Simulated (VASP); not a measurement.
# GaAs (I-4m2) in VASP: G0W0 quasiparticle levels with PBE

Aim: the G0W0 quasiparticle levels of GaAs with PBE.

Everything below comes from runs of VASP 6.6.1. Logs are shortened: lines on timing, memory, paths and dates and some standing lists are left out, and cuts for length are marked.

## 1. The cell of the first run

The structure is tetragonal, space group I-4m2 (No. 119). The conventional cell has a = 4.007 Å, b = 4.007 Å, c = 5.695 Å, α = 90.00°, β = 90.00°, γ = 90.00°. Ga (site symmetry -4m2) has 4 As at 2.46 Å within 3.2 Å. Within 3.2 Å of As (site symmetry -4m2) lie 4 Ga at 2.46 Å.

## 2. G0W0 quasiparticle levels, PBE

File POSCAR:

```
GaAs
1.0
    0.0000000000      2.8330850953      2.8330850953
    2.8472505207      0.0000000000      2.8330850953
    2.8472505207      2.8330850953      0.0000000000
Ga As
1 1
Direct
    0.0000000000      0.0000000000      0.0000000000
    0.2500000000      0.2500000000      0.2500000000
```

File INCAR.step1:

```
PREC     = Accurate       # precision mode
ENCUT    = 500            # plane-wave cutoff, eV
EDIFF    = 1E-8           # SCF threshold, eV
ISMEAR   = 0              # smearing method
SIGMA    = 0.01           # smearing width, eV
LREAL    = F              # projectors in reciprocal space
LASPH    = T              # aspherical terms in the spheres
NELM     = 80             # most SCF steps
ALGO     = Normal         # electronic algorithm
LWAVE    = T              # write WAVECAR
LCHARG   = F              # write CHGCAR
GGA      = PE             # functional
```

File INCAR.step2:

```
PREC     = Accurate       # precision mode
ENCUT    = 500            # plane-wave cutoff, eV
EDIFF    = 1E-8           # SCF threshold, eV
ISMEAR   = 0              # smearing method
SIGMA    = 0.01           # smearing width, eV
LREAL    = F              # projectors in reciprocal space
LASPH    = T              # aspherical terms in the spheres
NELM     = 1              # most SCF steps
ALGO     = Exact          # electronic algorithm
LWAVE    = T              # write WAVECAR
LCHARG   = F              # write CHGCAR
GGA      = PE             # functional
NBANDS   = 199            # bands
LOPTICS  = T              # frequency-dependent dielectric function
ISTART   = 1
```

File INCAR.step3:

```
PREC     = Accurate       # precision mode
ENCUT    = 500            # plane-wave cutoff, eV
EDIFF    = 1E-8           # SCF threshold, eV
ISMEAR   = 0              # smearing method
SIGMA    = 0.01           # smearing width, eV
LREAL    = F              # projectors in reciprocal space
LASPH    = T              # aspherical terms in the spheres
ALGO     = EVGW0          # electronic algorithm
LWAVE    = F              # write WAVECAR
LCHARG   = F              # write CHGCAR
GGA      = PE             # functional
NELMGW   = 1            
NBANDS   = 199            # bands
ENCUTGW  = 150.0          # cutoff of the response function
NOMEGA   = 96             # frequency points
PRECFOCK = Fast         
ISTART   = 1            
NBANDSGW = 17           
OMEGAMAX = 20
```

File KPOINTS:

```
Automatic mesh
0
Gamma
  4 4 4
```

Potentials or basis: VASP PAW PBE potentials, release 64 (Ga_d_GW, As_GW).

Command:

```sh
> cat potpaw_PBE.64/Ga_d_GW/POTCAR potpaw_PBE.64/As_GW/POTCAR > POTCAR
> cp INCAR.step1 INCAR
> mpirun -np 1 vasp_std > vasp.out
> cp INCAR.step2 INCAR
> mpirun -np 1 vasp_std > vasp.out
> cp INCAR.step3 INCAR
> mpirun -np 1 vasp_std > vasp.out
```

OUTCAR:

```text
PREC = Accurate
   ENCUT = 500
   EDIFF = 1E-8
   ISMEAR = 0
   LREAL = F
   LASPH = T
   GGA = PE
   NELMGW = 1
   ENCUTGW = 150.0
   PRECFOCK = Fast
   ISTART = 1

 ion  position               nearest neighbor table
   1  0.000  0.000  0.000-   2 2.46   2 2.46   2 2.46   2 2.46
   2  0.250  0.250  0.250-   1 2.46   1 2.46   1 2.46   1 2.46

  LATTYP: Found a body centered tetragonal cell.
 ALAT       =     4.0065873651
 C/A-ratio  =     1.4212846301

  Lattice vectors:

 A1 = (   2.8472505207,   0.0000000000,   2.8330850953)
 A2 = (   2.8472505207,   0.0000000000,  -2.8330850953)
 A3 = (  -2.8472505207,   2.8330850953,   0.0000000000)

Analysis of symmetry for initial positions (statically):
=====================================================================
 Subroutine PRICEL returns:
 Original cell was already a primitive cell.

 Routine SETGRP: Setting up the symmetry group for a
 body centered tetragonal supercell.

 Subroutine GETGRP returns: Found  8 space group operations
 (whereof  8 operations were pure point group operations)
 out of a pool of 16 trial point group operations.

The static configuration has the point symmetry D_2d.

Analysis of symmetry for dynamics (positions and initial velocities):
=====================================================================
 Subroutine PRICEL returns:
 Original cell was already a primitive cell.

 Routine SETGRP: Setting up the symmetry group for a
 body centered tetragonal supercell.

 Subroutine GETGRP returns: Found  8 space group operations
 (whereof  8 operations were pure point group operations)
 out of a pool of 16 trial point group operations.

The dynamic configuration has the point symmetry D_2d.

 Subroutine INISYM returns: Found  8 space group operations
 (whereof  8 operations are pure point group operations),
 and found     1 'primitive' translations

----------------------------------------------------------------------------------------

                                     Primitive cell

  volume of cell :      45.7062

  direct lattice vectors                    reciprocal lattice vectors
     0.000000000  2.833085095  2.833085095    -0.175608011  0.176486051  0.176486051
     2.847250521  0.000000000  2.833085095     0.175608011 -0.176486051  0.176486051
     2.847250521  2.833085095  0.000000000     0.175608011  0.176486051 -0.176486051

  length of vectors
     4.006587365  4.016616323  4.016616323     0.305176712  0.305176712  0.305176712

  position of ions in fractional coordinates (direct lattice)
     0.000000000  0.000000000  0.000000000
     0.250000000  0.250000000  0.250000000

  ion indices of the primitive-cell ions
   primitive index   ion index
                 1           1
                 2           2

----------------------------------------------------------------------------------------

 KPOINTS: Automatic mesh

Automatic generation of k-mesh.
 Grid dimensions read from file:
 generate k-points for:    4    4    4

 Generating k-lattice:

  Cartesian coordinates                     Fractional coordinates (reciprocal lattice)
    -0.043902003  0.044121513  0.044121513     0.250000000  0.000000000  0.000000000
     0.043902003 -0.044121513  0.044121513     0.000000000  0.250000000  0.000000000
     0.043902003  0.044121513 -0.044121513     0.000000000  0.000000000  0.250000000

  Length of vectors
     0.076294178  0.076294178  0.076294178

  Shift w.r.t. Gamma in fractional coordinates (k-lattice)
     0.000000000  0.000000000  0.000000000

 Subroutine IBZKPT returns following result:
 ===========================================

 Found     13 irreducible k-points:

 Following reciprocal coordinates:
            Coordinates               Weight
  0.000000  0.000000  0.000000      1.000000
  0.250000 -0.000000 -0.000000      8.000000
  0.500000 -0.000000 -0.000000      4.000000
  0.250000  0.250000  0.000000      4.000000
  0.500000  0.250000 -0.000000     16.000000
 -0.250000  0.250000  0.000000      8.000000
  0.500000  0.500000  0.000000      2.000000
  0.000000  0.250000  0.250000      2.000000
  0.500000  0.250000  0.250000      4.000000
 -0.250000  0.250000  0.250000      8.000000
 -0.250000  0.500000  0.250000      4.000000
  0.500000 -0.250000  0.250000      2.000000
  0.000000  0.500000  0.500000      1.000000
   k-points           NKPTS =     13   k-points in BZ     NKDIM =     64   number of bands    NBANDS=    199
   number of dos      NEDOS =    301   number of ions     NIONS =      2
   total plane-waves  NPLWV =  27000
   dimension x,y,z NGX =    30 NGY =   30 NGZ =   30
   dimension x,y,z NGXF=    60 NGYF=   60 NGZF=   60
   ions per type =               1   1
   NGX,Y,Z   is equivalent  to a cutoff of  12.45, 12.42, 12.42 a.u.
   NGXF,Y,Z  is equivalent  to a cutoff of  24.90, 24.83, 24.83 a.u.
 SYSTEM =  unknown system
   PREC   = accura    normal or accurate (medium, high low for compatibility)
   ISTART =      1    job   : 0-new  1-cont  2-samecut
   ICHARG =      0    charge: 1-file 2-atom 10-const
   ISPIN  =      1    spin polarized calculation?
   LNONCOLLINEAR =      F non collinear calculations
   LSORBIT =      F    spin-orbit coupling
   LASPH  =      T    aspherical Exc in radial PAW
   ENCUT  =  500.0 eV  36.75 Ry    6.06 a.u.   7.30  7.32  7.32*2*pi/ulx,y,z
   NELM   =     60;   NELMIN=  2; NELMDL=  0     # of ELM steps
   EDIFF  = 0.1E-07   stopping-criterion for ELM
   LREAL  =      F    real-space projection
   EDIFFG = 0.1E-06   stopping-criterion for IOM
   NSW    =      0    number of steps for IOM
   IBRION =     -1    ionic relax: 0-MD 1-quasi-New 2-CG
   NFREE  =      0    steps in history (QN), initial steepest desc. (CG)
   ISIF   =      0    stress and relaxation
   ISYM   =      3    0-nonsym 1-usesym 2-fastsym
   POTIM  = 0.5000    time-step for ionic-motion
   TEBEG  =    0.0;   TEEND  =   0.0 temperature during run
   PSTRESS=    0.0 pullay stress
   NELECT =      18.0000    total number of electrons
   NUPDOWN=      -1.0000    fix difference up-down
   EMIN   =  10.00;   EMAX   =-10.00  energy-range for DOS
   EFERMI =   0.00;   METHOD = LEGACY
   ISMEAR =     0;   SIGMA  =   0.01  broadening in eV -4-tet -1-fermi 0-gaus
   EFERMI_NEDOS =   21; number of points for ismear=-14 and -15
   IALGO  =     38    algorithm
   IMIX   =      4    mixing-type and parameters
     AMIX     =   0.40;   BMIX     =  1.00
     AMIX_MAG =   1.60;   BMIX_MAG =  1.00
  volume/ion in A,a.u.               =      22.85       154.22
  Fermi-wavevector in a.u.,A,eV,Ry     =   1.199980  2.267633 19.591738  1.439952
  Thomas-Fermi vector in A             =   2.335828
   LORBIT       =      0    0 simple, 1 ext, 2 COOP (PROOUT), +10 PAW based schemes
   GGA     = PE    functional components
   LHFCALC =     T    Hartree Fock is set to
   PRECFOCK=fast      Normal, Fast or Accurate (Low or Medium for compatibility)
   ENCUT4O =  -1.0   cutoff for four orbital integrals eV
   NKREDX  =     1    reduce k-point grid by
   NKREDY  =     1    reduce k-point grid by
   NKREDZ  =     1    reduce k-point grid by
   AEXX    =    1.0000 exact exchange contribution
   HFSCREEN=    0.0000 screening length (either q_TF or 0.3 A-1)
   HFSCREENC=   0.0000 screening length for correlation (either q_TF or 0.3 A-1)
   ENCUTFOCK=  -1.0 apply spherical cutoff to Coloumb kernel
   IVDW    =     0    specifies the selected vdW correction
   LEPSILON=     F    determine dielectric tensor
   LRPA    =     F    only Hartree local field effects (RPA)
   LRPAFORCE           =     F    calculate RPA forces
   ENCUTGW             = 150.0    cutoff for response function in eV
   ENCUTGWSOFT         = 120.0    soft cutoff for Coulomb kernel in GW response function in eV
   ENCUTLF             =  -1.0    cutoff for local field effects
   NELMGW              =     1    number of iterations in solving QP/BSE equation
   NELMHF              =     1    number of iterations in the inner HF iteration
   NKREDLFX            =     1    NKREDLFY  =   1   NKREDLFZ  =   1
 non-spin polarized calculation
 Gauss-broadening in eV      SIGMA  =   0.01
  energy-cutoff  :      500.00
  volume of cell :       45.71
 maximum number of plane-waves:      1174
 NGX is ok and might be reduce to    30
  NGX = 18; NGY = 18; NGZ = 18
   NGX = 15   NGY = 15   NGZ = 15
 maximum number of plane-waves:       200
 NGX is ok and might be reduce to    18

 QP shifts <psi_nk| G(iteration)W_0 |psi_nk>: iteration 1
 for sc-GW calculations column KS-energies equals QP-energies in previous step
 and V_xc(KS)=  KS-energies - (<T + V_ion + V_H > + <T+V_H+V_ion>^1  + <V_x>^1)

 k-point   1 :       0.0000    0.0000    0.0000
  band No.  KS-energies  QP-energies   sigma(KS)   V_xc(KS)     V^pw_x(r,r')   Z            occupation Imag(sigma)

      1     -11.0509     -13.2722     -25.0482     -21.7153     -35.0718       0.6665       2.0000       0.1940
      2     -11.0509     -13.2722     -25.0482     -21.7153     -35.0718       0.6665       2.0000       0.1940
      3     -11.0509     -13.2722     -25.0482     -21.7153     -35.0718       0.6665       2.0000       0.1940
      4     -10.9760     -13.2208     -25.1703     -21.8126     -35.1684       0.6686       2.0000       0.1650
      5     -10.9760     -13.2208     -25.1703     -21.8126     -35.1684       0.6686       2.0000       0.1650
      6      -8.8569      -9.2257     -11.7224     -11.1191     -18.0621       0.6113       2.0000       0.8578
[... 9 lines left out ...]
     16      13.8822      13.7624      -9.9356      -9.7730      -4.4643       0.7367       0.0000      -0.2704
     17      15.1988      14.8933      -8.0594      -7.6499      -2.2039       0.7458       0.0000      -0.4376

 k-point   2 :       0.2500   -0.0000   -0.0000
  band No.  KS-energies  QP-energies   sigma(KS)   V_xc(KS)     V^pw_x(r,r')   Z            occupation Imag(sigma)

      1     -11.0903     -13.2695     -24.7757     -21.5053     -34.7545       0.6663       2.0000       0.2079
      2     -11.0401     -13.2659     -25.0718     -21.7366     -35.0987       0.6673       2.0000       0.1927
      3     -11.0401     -13.2659     -25.0718     -21.7366     -35.0987       0.6673       2.0000       0.1927
      4     -10.9755     -13.2211     -25.1698     -21.8134     -35.1710       0.6690       2.0000       0.1648
      5     -10.9755     -13.2211     -25.1698     -21.8134     -35.1710       0.6690       2.0000       0.1648
      6      -8.1761      -8.5886     -12.1140     -11.4792     -18.2632       0.6498       2.0000       0.8332
[... 9 lines left out ...]
     16      12.7727      12.5887      -9.2579      -9.0127      -3.9428       0.7505       0.0000      -0.2450
     17      15.6319      15.4870      -8.8213      -8.6273      -2.8042       0.7466       0.0000      -0.4661

 k-point   3 :       0.5000   -0.0000   -0.0000
  band No.  KS-energies  QP-energies   sigma(KS)   V_xc(KS)     V^pw_x(r,r')   Z            occupation Imag(sigma)
[... 190 lines left out ...]
      1     -11.1424     -13.2798     -24.5653     -21.3495     -34.5208       0.6647       2.0000       0.2210
      2     -11.0212     -13.2597     -25.1218     -21.7768     -35.1530       0.6692       2.0000       0.1873
      3     -11.0083     -13.2434     -25.1306     -21.7897     -35.1627       0.6690       2.0000       0.1872
      4     -10.9867     -13.2263     -25.1483     -21.7943     -35.1497       0.6678       2.0000       0.1670
      5     -10.9712     -13.2139     -25.1690     -21.8168     -35.1752       0.6690       2.0000       0.1649
      6      -6.3322      -6.7262     -13.0013     -12.4274     -18.5553       0.6866       2.0000       0.6518
[... 9 lines left out ...]
     16      17.0323      16.9132      -9.6166      -9.4563      -3.3829       0.7427       0.0000      -0.6011
     17      17.3972      17.3440     -10.0408      -9.9677      -3.5638       0.7283       0.0000      -0.6067

 k-point  13 :       0.0000    0.5000    0.5000
  band No.  KS-energies  QP-energies   sigma(KS)   V_xc(KS)     V^pw_x(r,r')   Z            occupation Imag(sigma)

      1     -11.1552     -13.2964     -24.5616     -21.3395     -34.5111       0.6645       2.0000       0.2185
      2     -11.0033     -13.2469     -25.1636     -21.8167     -35.2044       0.6704       2.0000       0.1895
      3     -11.0033     -13.2469     -25.1636     -21.8167     -35.2044       0.6704       2.0000       0.1895
      4     -10.9992     -13.2301     -25.0852     -21.7399     -35.0708       0.6669       2.0000       0.1688
      5     -10.9644     -13.2125     -25.1917     -21.8385     -35.2045       0.6704       2.0000       0.1643
      6      -6.4046      -6.7976     -12.8827     -12.3062     -18.4307       0.6816       2.0000       0.6597
[... 9 lines left out ...]
     16      17.0457      16.8521     -10.1292      -9.8668      -4.0781       0.7378       0.0000      -0.5332
     17      17.0457      16.8521     -10.1292      -9.8668      -4.0781       0.7378       0.0000      -0.5332
```

Wall time 7.2 min (1 thread of Intel Xeon Platinum 8559C (Emerald Rapids), shared host); peak memory 0.55 GiB.

Results:

| Property | Result |
| --- | --- |
| Quasiparticle gap | 1.28 eV |
| Least direct quasiparticle gap | 1.28 eV |
| Band gap of the starting levels on the mesh | 0.40 eV |
| Least direct gap of the starting levels on the mesh | 0.40 eV |

Caveat: the k points lie up to 0.48 Å⁻¹ apart; screening cutoff and mesh are small and nothing is extrapolated, so the quasiparticle values aren't converged.

A second look at the settings:

The output of the VASP run above holds a warning:

```
Automatic setting of frequency mesh for GW failed. Frequency mesh
properly not suitable for determining QP energies. Consider
increasing number of kpoints.
```

The frequency grid, with NOMEGA = 96 and OMEGAMAX = 20, is too coarse for a Kohn–Sham gap of 0.40 eV. The warning speaks of k-points, but it appears when OMEGAMAX/NOMEGA is more than about half the Kohn–Sham gap, and a denser frequency grid ends it on the same k mesh.

The run was repeated with this line in the INCAR, all else as before:

```
NOMEGA = 192
```

The warning no longer appears. A third run, with NOMEGA = 288, tests whether that is enough.

|  | first run | second run | third run |
| --- | --- | --- | --- |
| quasiparticle gap (eV) | 1.28 | 1.25 | 1.25 |

Here the coarse grid did little harm: the three gaps lie within 0.03 eV. That could only be known by checking. The k mesh, the bands and the response cutoff are unchanged, so this says nothing about their convergence.

All runs used VASP 6.6.1, the later ones in a build with local bug fixes that don't change this comparison. The second took 7.2 min on one core of an Intel Xeon 6975P-C, on a shared host.
